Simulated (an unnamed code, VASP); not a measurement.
## PtSe2: VASP beside the unnamed code

Aim: how closely do two programs agree when they are given the same cell, functional and k mesh? The cell is taken from a series of runs on this material, whose earlier steps may have relaxed, scaled, displaced or heated it; both programs get it as it stands.

Method: plane waves, with VASP 6.6.1 beside it; PBE, in the unnamed code.

## Step 1: Set-up

The cell holds 3 atoms: 1 Pt and 2 Se. Cell: a = 3.672 Å, b = 3.645 Å, c = 30.460 Å, α = 90.0°, β = 90.0°, γ = 120.2°. Vacuum lies along c.

As a file:

```cif
data_structure
_symmetry_space_group_name_H-M 'P 1'
_symmetry_Int_Tables_number 1
_cell_length_a 3.6720
_cell_length_b 3.6448
_cell_length_c 30.4600
_cell_angle_alpha 90.000
_cell_angle_beta 90.000
_cell_angle_gamma 120.247
_cell_volume 352.17
loop_
_atom_site_label
_atom_site_type_symbol
_atom_site_fract_x
_atom_site_fract_y
_atom_site_fract_z
_atom_site_occupancy
Pt1 Pt 0.33145 0.66290 0.32830 1
Se2 Se 0.66761 0.33522 0.37631 1
Se3 Se 0.66761 0.33522 0.28029 1
```

## Step 2: VASP: zone-centre phonons, PBE

Second derivatives magnify differences that forces hide, and they need a tight electronic threshold.

Lines of VASP's logs that name or quote its potential files are left out.

Contents of INCAR:

```
SYSTEM = PtSe2
PREC = Accurate
ENCUT = 500
EDIFF = 1E-08
NELM = 120
ISMEAR = 1
SIGMA = 0.2
LREAL = .FALSE.
ALGO = Normal
GGA = PE
NBANDS = 17
LASPH = .TRUE.
LORBIT = 11
LWAVE = .FALSE.
LCHARG = .FALSE.
ISIF = 2
LDIPOL = .TRUE.
IDIPOL = 3
DIPOL = 0.5 0.5 0.328
LVHAR = .TRUE.
IBRION = 8
GGA_COMPAT = .FALSE.
NELMDL = -8
KPAR = 2
```

Contents of POSCAR:

```
PtSe2
1.0
    3.6720087987      0.0000000000      0.0000000000
   -1.8360043993      3.1485672303      0.0000000000
    0.0000000000      0.0000000000     30.4600000000
Pt Se
1 2
Direct
    0.3314491922      0.6628983845      0.3282994091
    0.6676087371      0.3352174744      0.3763093056
    0.6676087371      0.3352174744      0.2802895127
```

Contents of KPOINTS:

```
Automatic mesh
0
Gamma
15 15 1
0 0 0
```

PAW data sets: Pt and Se (PBE family, release 64).

Started as:

```bash
$ mpirun -np 2 vasp_std
```

Numbers of over 12 decimals in the logs are rounded to 6 here.

The program printed:

```text
[banner, memory and clock lines left out]
running    2 mpi-ranks, on    1 nodes
 distrk:  each k-point on    1 cores,    2 groups
 distr:  one band on    1 cores,    1 groups

 POSCAR found type information on POSCAR PtSe
 POSCAR found :  2 types and       3 ions
 LDA part: xc-table for (Slater+PW92), standard interpolation
 POSCAR, INCAR and KPOINTS ok, starting setup
 FFT: planning ... GRIDC
 FFT: planning ... GRID_SOFT
 FFT: planning ... GRID
 WAVECAR not read
 entering main loop
       N       E                     dE             d eps       ncg     rms          rms(c)
DAV:   1     0.170883828971E+03    0.17088E+03   -0.65897E+03  2176   0.872E+02
DAV:   2     0.660945149359E+01   -0.16427E+03   -0.15596E+03  3616   0.154E+02
DAV:   3    -0.131162744500E+02   -0.19726E+02   -0.19508E+02  2698   0.680E+01
DAV:   4    -0.134936109130E+02   -0.37734E+00   -0.37429E+00  2882   0.109E+01
DAV:   5    -0.134992805517E+02   -0.56696E-02   -0.56683E-02  3046   0.131E+00
DAV:   6    -0.134994261302E+02   -0.14558E-03   -0.14557E-03  3034   0.191E-01
DAV:   7    -0.134994320371E+02   -0.59069E-05   -0.59063E-05  3301   0.317E-02
DAV:   8    -0.134994321254E+02   -0.88296E-07   -0.88454E-07  3045   0.293E-03    0.124E+01
DAV:   9    -0.131631862615E+02    0.33625E+00   -0.46523E+00  2945   0.161E+01    0.827E+00
DAV:  10    -0.130533327382E+02    0.10985E+00   -0.19465E+00  2648   0.129E+01    0.352E+00
DAV:  11    -0.129326850967E+02    0.12065E+00   -0.36045E-01  2601   0.504E+00    0.397E-01
DAV:  12    -0.129324754377E+02    0.20966E-03   -0.26161E-02  2855   0.110E+00    0.204E-01
DAV:  13    -0.129324037168E+02    0.71721E-04   -0.97286E-04  2854   0.217E-01    0.108E-01
DAV:  14    -0.129323779211E+02    0.25796E-04   -0.92946E-05  2864   0.632E-02    0.393E-02
[...]
DAV:  23    -0.129324676867E+02   -0.15140E-05   -0.35463E-08  2180   0.582E-04    0.334E-04
DAV:  24    -0.129324681104E+02   -0.42369E-06   -0.95937E-09  2258   0.296E-04    0.124E-04
DAV:  25    -0.129324683724E+02   -0.26204E-06   -0.32395E-09  2274   0.214E-04    0.458E-05
DAV:  26    -0.129324685145E+02   -0.14209E-06   -0.67320E-10  2272   0.137E-04    0.402E-05
DAV:  27    -0.129324686190E+02   -0.10452E-06    0.14089E-10  2229   0.602E-05    0.183E-05
DAV:  28    -0.129324686454E+02   -0.26382E-07    0.65868E-10  2248   0.627E-05    0.284E-05
DAV:  29    -0.129324686629E+02   -0.17553E-07    0.71291E-10  1771   0.454E-05    0.542E-06
DAV:  30    -0.129324686659E+02   -0.29863E-08    0.82933E-10  2054   0.121E-05
   1 F= -.12932469E+02 E0= -.12932155E+02  d E =-.941977E-03
 Linear response reoptimize wavefunctions to high precision
DAV:   1    -0.129324686677E+02   -0.17953E-08    0.83535E-10  1841   0.847E-06
DAV:   2    -0.129324686677E+02   -0.54570E-11    0.84335E-10  2249   0.184E-06
 Linear response DOF=           6
 Linear response progress:
  Degree of freedom:   1/  6
       N       E                     dE             d eps       ncg     rms          rms(c)
RMM:   1    -0.257572525336E+00   -0.25757E+00   -0.27761E-01  7008   0.326E+00
RMM:   2    -0.252155684922E+00    0.54168E-02   -0.71100E-03  5955   0.485E-01    0.182E-01
RMM:   3    -0.252207424453E+00   -0.51740E-04   -0.34640E-04  5831   0.109E-01    0.111E-01
RMM:   4    -0.252836628443E+00   -0.62920E-03   -0.51474E-04  6188   0.124E-01    0.218E-02
RMM:   5    -0.252798459235E+00    0.38169E-04   -0.28810E-05  6162   0.333E-02    0.847E-03
RMM:   6    -0.252792635145E+00    0.58241E-05   -0.43984E-06  6388   0.117E-02    0.163E-03
RMM:   7    -0.252779876446E+00    0.12759E-04   -0.97525E-07  6514   0.530E-03    0.967E-04
RMM:   8    -0.252772334589E+00    0.75419E-05   -0.21839E-08  6416   0.162E-03    0.146E-04
RMM:   9    -0.252771053195E+00    0.12814E-05   -0.40713E-08  6917   0.361E-04    0.711E-05
RMM:  10    -0.252770702342E+00    0.35085E-06   -0.72511E-08  6738   0.161E-04    0.280E-05
RMM:  11    -0.252770984305E+00   -0.28196E-06   -0.79845E-08  7208   0.637E-05    0.226E-05
RMM:  12    -0.252771302399E+00   -0.31809E-06    0.19390E-08  6763   0.493E-05    0.380E-06
RMM:  13    -0.252771369060E+00   -0.66661E-07    0.10723E-08  7139   0.315E-05    0.294E-06
RMM:  14    -0.252771352660E+00    0.16400E-07    0.42654E-09  6670   0.232E-05    0.159E-06
RMM:  15    -0.252771335247E+00    0.17413E-07    0.86806E-10  6363   0.225E-05    0.183E-07
RMM:  16    -0.252771338700E+00   -0.34528E-08    0.20180E-09  5081   0.213E-05    0.128E-07
 first order change of Fermi-energy   0.91655E-03
 force on displaced ion       1 direction 1 :  -3.513  -0.083   0.000
 Linear response progress:
  Degree of freedom:   2/  6
       N       E                     dE             d eps       ncg     rms          rms(c)
RMM:   1    -0.257071272150E+00   -0.25707E+00   -0.27628E-01  3947   0.326E+00
RMM:   2    -0.252146750311E+00    0.49245E-02   -0.70729E-03  3371   0.484E-01    0.181E-01
RMM:   3    -0.252178466470E+00   -0.31716E-04   -0.35359E-04  3311   0.111E-01    0.110E-01
RMM:   4    -0.252787711696E+00   -0.60925E-03   -0.52575E-04  3594   0.126E-01    0.224E-02
RMM:   5    -0.252755042561E+00    0.32669E-04   -0.30273E-05  3544   0.340E-02    0.942E-03
RMM:   6    -0.252747176948E+00    0.78656E-05   -0.65293E-06  3734   0.142E-02    0.358E-03
RMM:   7    -0.252743332076E+00    0.38449E-05   -0.76175E-07  3706   0.523E-03    0.963E-04
[...]
RMM:   6    -0.275925632775E+00   -0.16191E-03   -0.39753E-05  3841   0.287E-02    0.222E-02
RMM:   7    -0.276048799637E+00   -0.12317E-03   -0.12243E-05  3872   0.175E-02    0.483E-03
RMM:   8    -0.276061422001E+00   -0.12622E-04   -0.12347E-06  3839   0.406E-03    0.315E-03
RMM:   9    -0.276117389903E+00   -0.55968E-04   -0.80945E-06  3799   0.874E-03    0.121E-03
RMM:  10    -0.276130234784E+00   -0.12845E-04   -0.11999E-06  3928   0.259E-03    0.740E-04
RMM:  11    -0.276144982957E+00   -0.14748E-04   -0.24742E-06  3846   0.210E-03    0.469E-04
RMM:  12    -0.276151151421E+00   -0.61685E-05   -0.36315E-06  4040   0.959E-04    0.299E-04
RMM:  13    -0.276158533676E+00   -0.73823E-05   -0.43167E-06  4017   0.145E-03    0.136E-04
RMM:  14    -0.276158014872E+00    0.51880E-06    0.25188E-06  4107   0.464E-04    0.102E-04
RMM:  15    -0.276156171168E+00    0.18437E-05   -0.58039E-07  4215   0.551E-04    0.641E-05
RMM:  16    -0.276155084085E+00    0.10871E-05   -0.57415E-07  4072   0.230E-04    0.504E-05
RMM:  17    -0.276153550644E+00    0.15334E-05    0.56133E-07  4169   0.202E-04    0.212E-05
RMM:  18    -0.276152886836E+00    0.66381E-06   -0.40535E-07  4032   0.815E-05    0.846E-06
RMM:  19    -0.276152517807E+00    0.36903E-06    0.19931E-07  4028   0.640E-05    0.468E-06
RMM:  20    -0.276152479258E+00    0.38549E-07    0.21168E-08  3994   0.374E-05    0.116E-06
RMM:  21    -0.276152481394E+00   -0.21361E-08    0.50803E-08  3618   0.262E-05    0.990E-07
 first order change of Fermi-energy   0.30381E+00
 force on displaced ion       1 direction 3 :   0.000   0.000  -3.903
 Linear response progress:
  Degree of freedom:   4/  6
       N       E                     dE             d eps       ncg     rms          rms(c)
RMM:   1    -0.746604654580E-01   -0.74660E-01    0.52947E-02  9313   0.149E+00
RMM:   2    -0.737984207145E-01    0.86204E-03   -0.22446E-03  5944   0.240E-01    0.957E-02
RMM:   3    -0.737488368779E-01    0.49584E-04   -0.10482E-04  6291   0.545E-02    0.550E-02
RMM:   4    -0.737656094869E-01   -0.16773E-04   -0.37014E-05  6777   0.354E-02    0.950E-03
RMM:   5    -0.737737164362E-01   -0.81069E-05   -0.54277E-06  6878   0.102E-02    0.675E-03
RMM:   6    -0.737760739937E-01   -0.23576E-05   -0.12355E-06  6809   0.558E-03    0.131E-03
RMM:   7    -0.737757340960E-01    0.33990E-06   -0.23171E-07  6919   0.177E-03    0.431E-04
RMM:   8    -0.737752747932E-01    0.45930E-06   -0.17075E-07  6978   0.596E-04    0.124E-04
RMM:   9    -0.737752386932E-01    0.36100E-07   -0.12342E-07  7029   0.176E-04    0.411E-05
RMM:  10    -0.737752862683E-01   -0.47575E-07   -0.20759E-08  6950   0.819E-05    0.985E-06
RMM:  11    -0.737753003650E-01   -0.14097E-07   -0.18417E-08  7185   0.387E-05    0.529E-06
RMM:  12    -0.737753088112E-01   -0.84462E-08    0.24222E-08  6973   0.302E-05    0.272E-06
 first order change of Fermi-energy  -0.58583E-03
 force on displaced ion       2 direction 1 :  -2.452  -0.023  -0.026
 Linear response progress:
  Degree of freedom:   5/  6
       N       E                     dE             d eps       ncg     rms          rms(c)
RMM:   1    -0.744430538145E-01   -0.74443E-01    0.50394E-02  5191   0.148E+00
RMM:   2    -0.735355270872E-01    0.90753E-03   -0.22456E-03  3362   0.240E-01    0.927E-02
RMM:   3    -0.734808628223E-01    0.54664E-04   -0.10017E-04  3552   0.537E-02    0.533E-02
RMM:   4    -0.734905384922E-01   -0.96757E-05   -0.36336E-05  3853   0.346E-02    0.113E-02
RMM:   5    -0.734922811957E-01   -0.17427E-05   -0.71776E-06  3898   0.112E-02    0.656E-03
RMM:   6    -0.734980428648E-01   -0.57617E-05   -0.19480E-06  3851   0.549E-03    0.139E-03
RMM:   7    -0.734978544049E-01    0.18846E-06    0.51602E-08  3908   0.190E-03    0.608E-04
RMM:   8    -0.734975614399E-01    0.29296E-06    0.67535E-09  3916   0.738E-04    0.306E-04
RMM:   9    -0.734970850869E-01    0.47635E-06   -0.36024E-09  3884   0.407E-04    0.686E-05
RMM:  10    -0.734971069601E-01   -0.21873E-07    0.18621E-08  3955   0.103E-04    0.290E-05
RMM:  11    -0.734971488274E-01   -0.41867E-07    0.65380E-09  3904   0.732E-05    0.983E-06
RMM:  12    -0.734971612401E-01   -0.12413E-07    0.12587E-08  4009   0.390E-05    0.670E-06
RMM:  13    -0.734971688883E-01   -0.76482E-08    0.51065E-09  3914   0.471E-05    0.360E-06
 first order change of Fermi-energy  -0.17748E-01
 force on displaced ion       2 direction 2 :  -0.000  -2.419   0.058
 Linear response progress:
  Degree of freedom:   6/  6
       N       E                     dE             d eps       ncg     rms          rms(c)
RMM:   1    -0.116955906084E+00   -0.11696E+00    0.97694E-02  5925   0.160E+00
RMM:   2    -0.113286541631E+00    0.36694E-02   -0.45137E-03  3775   0.430E-01    0.323E-01
RMM:   3    -0.117024741823E+00   -0.37382E-02   -0.24788E-02  4069   0.535E-01    0.438E-01
[... 3 lines left out ...]
RMM:   7    -0.107740706043E+00   -0.76561E-04   -0.44801E-06  3849   0.129E-02    0.657E-03
RMM:   8    -0.107797408424E+00   -0.56702E-04   -0.18043E-06  3908   0.574E-03    0.212E-03
RMM:   9    -0.107833628847E+00   -0.36220E-04   -0.74777E-07  3844   0.284E-03    0.125E-03
RMM:  10    -0.107885909649E+00   -0.52281E-04   -0.15549E-06  3854   0.371E-03    0.615E-04
RMM:  11    -0.107908839298E+00   -0.22930E-04    0.93154E-07  3801   0.174E-03    0.264E-04
RMM:  12    -0.107915750354E+00   -0.69111E-05    0.49736E-06  4026   0.825E-04    0.179E-04
RMM:  13    -0.107918780447E+00   -0.30301E-05    0.21532E-07  4068   0.896E-04    0.885E-05
RMM:  14    -0.107919116823E+00   -0.33638E-06   -0.63905E-07  4156   0.409E-04    0.614E-05
RMM:  15    -0.107918737887E+00    0.37894E-06   -0.37120E-07  4116   0.224E-04    0.336E-05
RMM:  16    -0.107917355173E+00    0.13827E-05   -0.95072E-08  4198   0.222E-04    0.195E-05
RMM:  17    -0.107916533213E+00    0.82196E-06   -0.38001E-08  4119   0.117E-04    0.126E-05
RMM:  18    -0.107916039885E+00    0.49333E-06    0.16014E-08  4083   0.719E-05    0.478E-06
RMM:  19    -0.107915856542E+00    0.18334E-06    0.99588E-08  3991   0.493E-05    0.280E-06
RMM:  20    -0.107915854954E+00    0.15878E-08    0.25310E-08  3727   0.361E-05    0.113E-06
 first order change of Fermi-energy  -0.70977E+00
 force on displaced ion       2 direction 3 :   0.000   0.084  -7.209
 Linear response finished
```

Parts of OUTCAR (step 2):

```text
ion  position               nearest neighbor table
   1  0.331  0.663  0.328-   3 2.56   3 2.56   2 2.56   2 2.56   3 2.57   2 2.57
   2  0.668  0.335  0.376-   1 2.56   1 2.56   1 2.57
   3  0.668  0.335  0.280-   1 2.56   1 2.56   1 2.57

  LATTYP: Found a base centered orthorhombic cell.
 ALAT       =     3.6720087987
 B/A-ratio  =     1.7149017897
 C/A-ratio  =     8.2951870951

 Subroutine GETGRP returns: Found  4 space group operations
 (whereof  2 operations were pure point group operations)

The static configuration has the point symmetry C_1h.
 The point group associated with its full space group is C_2v.

 Found     64 irreducible k-points:

   k-points           NKPTS =     64   k-points in BZ     NKDIM =     64   number of bands    NBANDS=     17

   dimension x,y,z NGX =    28 NGY =   28 NGZ =  224
   dimension x,y,z NGXF=    56 NGYF=   56 NGZF=  448

   ENCUT  =  500.0 eV  36.75 Ry    6.06 a.u.   6.69  6.65 55.54*2*pi/ulx,y,z

   NELECT =      22.0000    total number of electrons

 k-points in reciprocal lattice and weights: Automatic mesh
   0.00000000  0.00000000  0.00000000       0.004
   0.06666667  0.00000000  0.00000000       0.018
   0.13333333  0.00000000  0.00000000       0.018
   0.20000000 -0.00000000  0.00000000       0.018
   0.26666667  0.00000000  0.00000000       0.018
   0.33333333  0.00000000  0.00000000       0.018
   0.40000000  0.00000000  0.00000000       0.018
   0.46666667 -0.00000000  0.00000000       0.018
   0.00000000  0.06666667  0.00000000       0.009
[...]
0.00000000  0.46666667  0.00000000       0.009
   0.06666667  0.46666667  0.00000000       0.009

 dipolmoment           0.000000      0.000000      0.000000 electrons x Angstroem

 average (electrostatic) potential at core
       1 -77.3439       2 -62.1194       3 -62.1194

  Total       -0.2635168     -0.1377001     -0.0128675     -0.0000000      0.0000000      0.0000000
  in kB       -1.1988705     -0.6264670     -0.0585407     -0.0000000      0.0000000      0.0000000
  external PRESSURE =      -0.6279594 kB  Pullay stress =       0.0000000 kB

  energy-cutoff  :      500.00
  volume of cell :      352.17
      direct lattice vectors                 reciprocal lattice vectors
     3.672008799  0.000000000  0.000000000     0.272330502  0.158802390  0.000000000
    -1.836004399  3.148567230  0.000000000     0.000000000  0.317604779  0.000000000
     0.000000000  0.000000000 30.460000000     0.000000000  0.000000000  0.032829941

 POSITION                                       TOTAL-FORCE (eV/Angst)
 -----------------------------------------------------------------------------------
     -0.00000      2.08718     10.00000         0.000000      0.001808      0.000000
      1.83600      1.05545     11.46238        -0.000000     -0.000904      0.000127
      1.83600      1.05545      8.53762        -0.000000     -0.000904     -0.000127
 -----------------------------------------------------------------------------------
    total drift:                                0.000000      0.000010     -0.000002

 Eigenvectors and eigenvalues of the dynamical matrix
 ----------------------------------------------------

   1 f  =    5.766682 THz    36.233134 2PiTHz  192.355819 cm-1    23.849071 meV
             X         Y         Z           dx          dy          dz
     -0.000000  2.087180 10.000000     0.000000    0.005908    0.000000
      1.836004  1.055455 11.462381    -0.000000   -0.004537   -0.707080
      1.836004  1.055455  8.537619    -0.000000   -0.004537    0.707080

   2 f  =    4.088049 THz    25.685972 2PiTHz  136.362652 cm-1    16.906806 meV
             X         Y         Z           dx          dy          dz
     -0.000000  2.087180 10.000000     0.000000    0.000000    0.553124
      1.836004  1.055455 11.462381     0.000000    0.081321   -0.583450
      1.836004  1.055455  8.537619    -0.000000   -0.081321   -0.583450

   3 f  =    3.175280 THz    19.950871 2PiTHz  105.915932 cm-1    13.131896 meV
             X         Y         Z           dx          dy          dz
     -0.000000  2.087180 10.000000     0.000000    0.668843   -0.000000
      1.836004  1.055455 11.462381    -0.000000   -0.525630    0.006167
      1.836004  1.055455  8.537619    -0.000000   -0.525630   -0.006167

   4 f  =    3.140366 THz    19.731501 2PiTHz  104.751331 cm-1    12.987504 meV
             X         Y         Z           dx          dy          dz
     -0.000000  2.087180 10.000000    -0.668074    0.000000   -0.000000
      1.836004  1.055455 11.462381     0.526154   -0.000000    0.000000
      1.836004  1.055455  8.537619     0.526154   -0.000000   -0.000000

   5 f  =    3.117266 THz    19.586360 2PiTHz  103.980804 cm-1    12.891971 meV
             X         Y         Z           dx          dy          dz
     -0.000000  2.087180 10.000000    -0.000000   -0.000000   -0.000000
      1.836004  1.055455 11.462381     0.707107    0.000000    0.000000
      1.836004  1.055455  8.537619    -0.707107   -0.000000    0.000000

   6 f  =    3.051266 THz    19.171668 2PiTHz  101.779271 cm-1    12.619016 meV
             X         Y         Z           dx          dy          dz
     -0.000000  2.087180 10.000000    -0.000000    0.000000   -0.046326
      1.836004  1.055455 11.462381    -0.000000    0.702256    0.075921
      1.836004  1.055455  8.537619     0.000000   -0.702256    0.075921

   7 f/i=    0.000581 THz     0.003648 2PiTHz    0.019367 cm-1     0.002401 meV
             X         Y         Z           dx          dy          dz
     -0.000000  2.087180 10.000000    -0.000000   -0.743380   -0.000000
      1.836004  1.055455 11.462381    -0.000000   -0.472962   -0.000071
      1.836004  1.055455  8.537619    -0.000000   -0.472962    0.000071

   8 f/i=    0.003291 THz     0.020680 2PiTHz    0.109785 cm-1     0.013612 meV
             X         Y         Z           dx          dy          dz
     -0.000000  2.087180 10.000000     0.744095   -0.000000   -0.000000
      1.836004  1.055455 11.462381     0.472400   -0.000000   -0.000000
      1.836004  1.055455  8.537619     0.472400   -0.000000    0.000000

   9 f/i=    0.592691 THz     3.723989 2PiTHz   19.770051 cm-1     2.451173 meV
             X         Y         Z           dx          dy          dz
     -0.000000  2.087180 10.000000     0.000000   -0.000000    0.831810
      1.836004  1.055455 11.462381    -0.000000   -0.014964    0.392201
      1.836004  1.055455  8.537619     0.000000    0.014964    0.392201

 ELASTIC MODULI CONTR FROM IONIC RELAXATION (kBar)
 Direction    XX          YY          ZZ          XY          YZ          ZX
 --------------------------------------------------------------------------------
 XX        -181.7695    -87.6865   -173.9776     -0.0000      0.0000      0.0000
 YY         -87.6865   -164.2970   -168.1061     -0.0000      0.0000     -0.0000
 ZZ        -173.9776   -168.1061   -224.6035     -0.0000      0.0000     -0.0000
 XY          -0.0000     -0.0000     -0.0000    -51.1349      0.0000      0.0000
 YZ           0.0000      0.0000      0.0000      0.0000    -55.1579     -0.0000
 ZX           0.0000     -0.0000     -0.0000      0.0000     -0.0000    -58.0027
 --------------------------------------------------------------------------------

 vacuum level on the upper side and lower side of the slab         1.915         1.915
```

Energies printed during the response cycles are not total energies of the cell.

## A fault in the set-up: the dipole correction in a response run

The input of VASP's phonon run in step 2 combines linear response (IBRION = 8) with the dipole correction (LDIPOL). VASP doesn't warn of that, but in this version the combination can spoil the modes that move atoms along the normal. The modes show it: a free slab can be moved in any direction at no cost, so three of them must be zero, yet only two lie within 10 cm⁻¹ of zero.

The rerun leaves the dipole correction out. Changes to INCAR:

```diff
-LDIPOL = .TRUE.
-IDIPOL = 3
-DIPOL = 0.5 0.5 0.328
-LVHAR = .TRUE.
-KPAR = 2
+KPAR = 16
```

KPAR shares the k points among the ranks. The runs side by side:

| run | LDIPOL |
| --- | --- |
| first run | on |
| rerun | off |
| finite displacements | on |

The modes in cm⁻¹, with imaginary ones negative and each column sorted, so that a row need not be the same vibration throughout:

| no. | first run | rerun | finite displacements |
| --- | --- | --- | --- |
| 1 | -19.8 | -0.1 | -0.1 |
| 2 | -0.1 | -0.1 | -0.1 |
| 3 | 0.0 | 0.0 | 0.0 |
| 4 | 101.8 | 101.6 | 101.2 |
| 5 | 104.0 | 104.0 | 103.3 |
| 6 | 104.8 | 104.8 | 105.0 |
| 7 | 105.9 | 105.9 | 106.0 |
| 8 | 136.4 | 131.0 | 128.3 |
| 9 | 192.4 | 192.0 | 191.9 |

Finite displacements (IBRION = 6) are an independent check, and do work with the dipole correction. Row by row, the rerun and that check differ by at most 2.7 cm⁻¹. The first run was on 2 MPI ranks of AMD EPYC 7R43 (Zen 3), shared host. The new runs used another build of VASP 6.6.1, on 16 MPI ranks of AMD EPYC (Zen 3) in a virtual machine, shared host.

Row by row, the first run and the rerun differ most at no. 1 (-19.8 against -0.1 cm⁻¹) and no. 8 (136.4 against 131.0 cm⁻¹). The new values replace the first ones. The other numbers above are still those of the first settings.

(Continued in part 2 of 2.)

[Lines on the potential files, build, host, timing and source positions are cut from VASP's logs without a mark.]

[Logs are printed without paths, hosts, clocks, repeated set-up lines and the standing remarks that a program may print on its own settings, such as how far it seeks lower states.]

[Hosts, paths, dates, database ids (printed as entryN), source tags and the programs' standing remarks are cut or masked in the printed files.]

[VASP runs that did not converge can be left out without a line of their own.]
